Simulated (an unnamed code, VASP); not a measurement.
# Sb: VASP beside the unnamed code

Wanted: the spread between two codes on one cell, functional and k mesh. The cell is taken from a series of runs on this material, whose earlier steps may have relaxed, scaled, displaced or heated it; both programs get it as it stands.

Method: plane waves, with VASP 6.6.1 beside it; PBE, in the unnamed code.

**1. Starting point**

The cell holds 2 atoms: 2 Sb. Its edges and angles: a = 4.123 Å, b = 4.123 Å, c = 27.080 Å, α = 90.0°, β = 90.0°, γ = 120.0°. Vacuum lies along c.

Coordinates:

```cif
data_structure
_symmetry_space_group_name_H-M 'P 1'
_symmetry_Int_Tables_number 1
_cell_length_a 4.1231
_cell_length_b 4.1231
_cell_length_c 27.0800
_cell_angle_alpha 90.000
_cell_angle_beta 90.000
_cell_angle_gamma 120.000
_cell_volume 398.68
loop_
_atom_site_label
_atom_site_type_symbol
_atom_site_fract_x
_atom_site_fract_y
_atom_site_fract_z
_atom_site_occupancy
Sb1 Sb 0.33333 0.66667 0.39944 1
Sb2 Sb 0.66667 0.33333 0.33911 1
```

**2. The unnamed code: zone-centre phonons, PBE**

The unnamed code runs on its default PAW (the set named soft_2) files.

Second derivatives magnify differences that forces hide, and they need a tight electronic threshold.

The input, input.yaml:

```yaml
crystal:
  lattice:
    - [4.1231052764, 0.0, 0.0]
    - [-2.0615526382, 3.5707139118, 0.0]
    - [0.0, 0.0, 27.08]
  atoms:
    - { symbol: Sb, position: [0.3333333333, 0.6666666667, 0.3994385647] }
    - { symbol: Sb, position: [0.6666666667, 0.3333333333, 0.3391138725] }
  periodic: [true, true, false]
kpoints:
  mp_grid: { grid: [9, 9, 1] }
hamiltonian:
  xc: pbe
scf:
  occupations: { method: fixed }
output:
  eigenvalues: true
phonons:
  method: dfpt
  qmesh: [3, 3, 1]
  temperatures: { t_max: 1000, t_step: 50 }
  qpath:
    path:
      - [0.0, 0.0, 0.0]
      - [0.5, 0.0, 0.0]
      - [0.33333333, 0.33333333, 0.0]
      - [0.0, 0.0, 0.0]
    npoints: 10
  isolated: true
  non_analytic_term:
    high_frequency_dielectric_tensor: [[3.5873, 0.0, 0.0], [0.0, 3.5873, 0.0], [0.0, 0.0, 1.167]]
    born_effective_charges:
      - { species: Sb, tensor: [[0.0, 0.0, 0.0], [0.0, 0.0, 0.0], [0.0, 0.0, 0.0]] }
      - { species: Sb, tensor: [[0.0, 0.0, 0.0], [0.0, 0.0, 0.0], [0.0, 0.0, 0.0]] }
    source: "zone-centre run at this cell"
```

Run with:

```sh
dft run input.yaml --threads 8 --pin off --max-ram 14336MiB --backend cpu --events-out ev --progress --plain --runs-dir out
```

Numbers of over 12 decimals in the logs are rounded to 6 here.

Output:

```text
Warning: crystal.symmetry: narrowed to the stabiliser of the run's FFT grids — unitary ops 12 → 6. A phonons.method: dfpt run fills in the rows of the dynamical matrix that it does not solve by its symmetry operations, which is exact only for operations that map its FFT grids onto themselves: filled in by any other, the frequencies could depend on the order in which like atoms are typed, or, by more than the grids' own error, on where the crystal sits among the grids' points. Excluded: 6 operations. The run can therefore solve more perturbations, solve them on more k-points, or both, and cost more. [rest of the remark cut]
Engine: dft, aarch64-unknown-linux-gnu
Pseudopotentials: kind: paw
Pseudopotential: Sb, paw, valence charge 15, recommended cutoff 420 eV (normal), Sb.paw
Functional definition: PBE
  parameter kappa = 0.804
  parameter beta = 0.066725
  exchange = pbe_x(kappa = kappa, mu = beta*pi^2/3)
  correlation = pbe_c(beta = beta)
Crystal: 2 atoms, lattice volume = 398.683 Å³
Basis set: ecut = 420 eV, 7687 PW (Γ), exchange–correlation on 60×60×384 points (8 copies of the dense FFT grid, shifted against one another)
Bands: 19, of which v1, the nominal top of the filled ones, is band 15 counted from 1 (14 counted from 0)
Symmetry: 12 space group operations
k-points: 12 of 81 (irreducible under 6 space group operations, time reversal used)
Non-local potential: Sb, projectors of the file, l = 0: 2, l = 1: 2, l = 2: 2, l = 3: 2
PAW form: soft (Blöchl's): semilocal exchange-correlation on the pseudo side does not see the compensation charge
PAW one-centre angular grid: Sb, 590 points (default); XC on 64 Gauss nodes
Initial density: superposition of atomic densities (neutral atoms: chi_scale 0, normalization atom), corrected by the library's trained network
Initial wavefunctions: pseudopotential atomic-orbital guess
Functional: x = pbe(κ = 0.804, μ = 0.219515), c = pbe(β = 0.066725)
SCF iter   1: F=—  HF=-12968.820674 eV  |F-HF|=—  |Δ(HF+E_count)|=         —  Δρ=6.45e-4  dr2=3.32e-3  ethr=1.77e-3  ⟨swp⟩=7.2  Hψ=1202  notcnv=0  defer=20
preconditioner: auto → Resta (q_TF=auto, 1.773 Å⁻¹)  ε∞=1.6  [insulator: Δε(μ)=1.331 eV  Ē_g=7.870 eV  n_scr=20 (ndim 8)  ℏωp=5.9 eV  f_vac=0.777  ε∞_Penn≈1.6  vacuum switching on, ρ_ref=4.5e-3 e/Å³]
SCF iter   2: F=—  HF=-12968.820516 eV  |F-HF|=—  |Δ(HF+E_count)|=   1.58e-4  Δρ=3.54e-4  dr2=8.15e-4  ethr=1.11e-5  ⟨swp⟩=4.2  Hψ=675  notcnv=0  defer=23
SCF iter   3: F=—  HF=-12968.821371 eV  |F-HF|=—  |Δ(HF+E_count)|=   8.55e-4  Δρ=9.62e-5  dr2=3.44e-5  ethr=2.72e-6  ⟨swp⟩=3.4  Hψ=500  notcnv=0  defer=22
SCF iter   4: F=—  HF=-12968.821389 eV  |F-HF|=—  |Δ(HF+E_count)|=   1.76e-5  Δρ=2.68e-5  dr2=3.38e-6  ethr=1.15e-7  ⟨swp⟩=3.0  Hψ=461  notcnv=0  defer=21
SCF iter   5: F=—  HF=-12968.821388 eV  |F-HF|=—  |Δ(HF+E_count)|=   8.88e-7  Δρ=5.88e-6  dr2=1.71e-7  ethr=1.13e-8  ⟨swp⟩=3.2  Hψ=355  notcnv=0  defer=23
SCF iter   6: F=—  HF=-12968.821427 eV  |F-HF|=—  |Δ(HF+E_count)|=   3.93e-5  Δρ=1.33e-6  dr2=8.69e-9  ethr=5.70e-10  ⟨swp⟩=3.2  Hψ=467  notcnv=0  defer=18
SCF iter   7: F=—  HF=-12968.821427 eV  |F-HF|=—  |Δ(HF+E_count)|=   3.36e-8  Δρ=1.89e-7  dr2=1.30e-10  ethr=2.90e-11  ⟨swp⟩=3.2  Hψ=429  notcnv=0  defer=17
SCF iter   8: F=-12968.821427 eV  HF=-12968.821427 eV  |F-HF|=2.18e-11  |Δ(HF+E_count)|=  2.26e-10  Δρ=3.92e-8  dr2=3.09e-12  ethr=1.00e-12  ⟨swp⟩=23.9  Hψ=2324  notcnv=0
SCF 1 converged in 8 iterations: F = -12968.821427 eV  dr2 = 3.09e-12
  greatest PAW one-centre occupation: 0.996 electrons in one spin orbital (limit 2), on the Sb atom at site 1 (counted from 0), in its partial waves of l = 2
NSCF: frozen V_eff on 12 k-points
NSCF: frozen V_eff on 25 k-points
DFPT response loops at q = (0, 0, 0) (fractional): preconditioner auto → none (the input reference at scf.mixing.eps_inf says where Resta's filter doesn't serve); β = 0.50; Broyden in place of MSR1
NSCF: frozen V_eff on 90 k-points
DFPT response loops at q = (0, 0.333333, 0) (fractional): mixed as the last ones told, above
NSCF: frozen V_eff on 90 k-points
DFPT response loops at q = (0.333333, 0.333333, 0) (fractional): mixed as the last ones told, above
SCF converged after 8 iterations
Free energy (F): -12968.821427 eV
Harris-Foulkes:  -12968.821427 eV  (|F-HF|=2.18e-11)
Internal energy: -12968.821427 eV  (E = F + TS)
E sigma→0 (E₀):  -12968.821427 eV
Fermi energy:    -4.845335 eV
--- Per-component energies (eV) ---
  E_band       = -757.886199
  E_kinetic    = 412.480151
  E_local      = -34710.740448  (includes V_loc(G=0)·N_el)
  E_nonlocal   = 724.198635
  E_hartree    = 16997.752315
  E_xc         = -275.698302
  E_vxc        = -190.742815  (∫ρ·V_xc dr)
  E_paw        = -9150.502575  (= ΣΔE_a)
  E_vpaw       = -988.586192  (= ΣTr[D̂ρ^β])
  E_aug_tail   = -0.000003  (compensation charges beyond the density's cutoff)
  E_ewald      = 13033.688799
  E_smearing   = -0.000000  (= −TS)
  E_closure    = 0.000000  (closes the sum)
  Σ components = -12968.821427   (vs F -12968.821427, Δ=0.00e0)
--- Band table (eV; the first three rows and the last of 12) ---
  k-point 0: bands = [... 11 lower, -11.1337, -5.4164, -4.8453, -4.8453, -3.2611, -2.0511, -2.0511, -0.5316]
  k-point 1: bands = [... 11 lower, -11.1343, -5.9179, -5.3659, -5.1252, -2.7635, -2.0004, -1.7851, -0.3602]
  k-point 2: bands = [... 11 lower, -11.2449, -7.1996, -5.6556, -5.3333, -3.3570, -1.4004 (-1.4004°), -1.3457, -0.0380]
  k-point 11: bands = [... 11 lower, -13.2926, -8.3245, -6.6192, -6.6192, -3.3032, -1.2335, -1.2335, 1.8056]
  ° read free of the cell's end (the report's vacuum.weakly_bound_levels)
--- Phonons (Γ-DFPT): 4 representative perturbations + reference (Σ response iterations 16) ---
  ASR residual: 4.977e-5 → 0.000e0 eV/Å²; symmetrization residual: 4.113e-6 eV/Å²
  The last average, over the group as it would stand without the narrowing to the FFT grids, took up to 1.776e-15 eV/Å² of the zone centre's force constants
  ASR residual per site (eV/Å²): 4.98e-5 4.96e-5
  Γ frequencies (cm⁻¹): 0.00 0.00 0.00 158.96 158.96 198.40
  non-analytic LO–TO correction: not included (the crystal's symmetry clears its Born effective charges)
--- Phonons (arbitrary-q DFPT): 3 irreducible q on the 3×3×1 mesh ---
  q = [0.0000, 0.0000, 0.0000] (star 1, of the zone-centre solve; hermiticity 9.33e-7, symmetrization 7.08e-13, taken by the last average 4.03e-16): -0.00 -0.00 0.00 158.96 158.96 198.40
  q = [0.0000, 0.3333, 0.0000] (star 6, 6 solved perturbations on 45 of 81 k-point pairs; hermiticity 4.33e-6, symmetrization 6.50e-10, taken by the last average 1.02e-6): 24.45 36.48 62.23 151.38 156.04 177.67
  q = [0.3333, 0.3333, 0.0000] (star 2, 4 solved perturbations in 128 linear systems a pass and spin channel, the states on 45 of 81 k-point pairs; hermiticity 3.11e-7, symmetrization 2.74e-7, taken by the last average 3.03e-7): 42.54 42.54 68.78 148.21 159.52 159.52
  sum rule: each row above includes the acoustic sum rule's correction from the zone centre's row sums; it moved no ω² by more than (0.33 cm⁻¹)²
  mesh force constants: q→R imaginary residual 0.00e0; ASR residual 4.977e-5 → 0.000e0 eV/Å²; symmetrization residual 7.105e-15 eV/Å²
  interpolated dispersion: 31 rows × 6 modes
  density of states and harmonic sums: on the 18×18×1 q-mesh, interpolated from the force constants of a 3×3×1 supercell (no non-analytic term)
  largest difference from the sums on the solved wave vectors: F 1.10e-1 eV, S 1.38e-4 and C_V 2.79e-5 eV/K
  zero-point energy: 0.037566 eV/cell   skipped modes (ω ≤ 0): 3   left out of the sums: 1.54e-3 of the cell's modes: C_V's classical limit lies that fraction below 3 k_B per atom; for a crystal, a wire or a layer, F and S can be off by more, and a phonons.interpolated_qmesh denser along its periods is the remedy for the sampling
```

Elapsed: 60 s, on 8 threads of Arm Neoverse V1, shared host; peak memory 1.6 GiB.

[end of part 1 of 2]

[Lines on the potential files, build, host, timing and source positions are cut from VASP's logs without a mark.]

[Logs are printed without paths, hosts, clocks, repeated set-up lines and the standing remarks that a program may print on its own settings, such as how far it seeks lower states.]

[Hosts, paths, dates, database ids (printed as entryN), source tags and the programs' standing remarks are cut or masked in the printed files.]

[VASP runs that did not converge can be left out without a line of their own.]
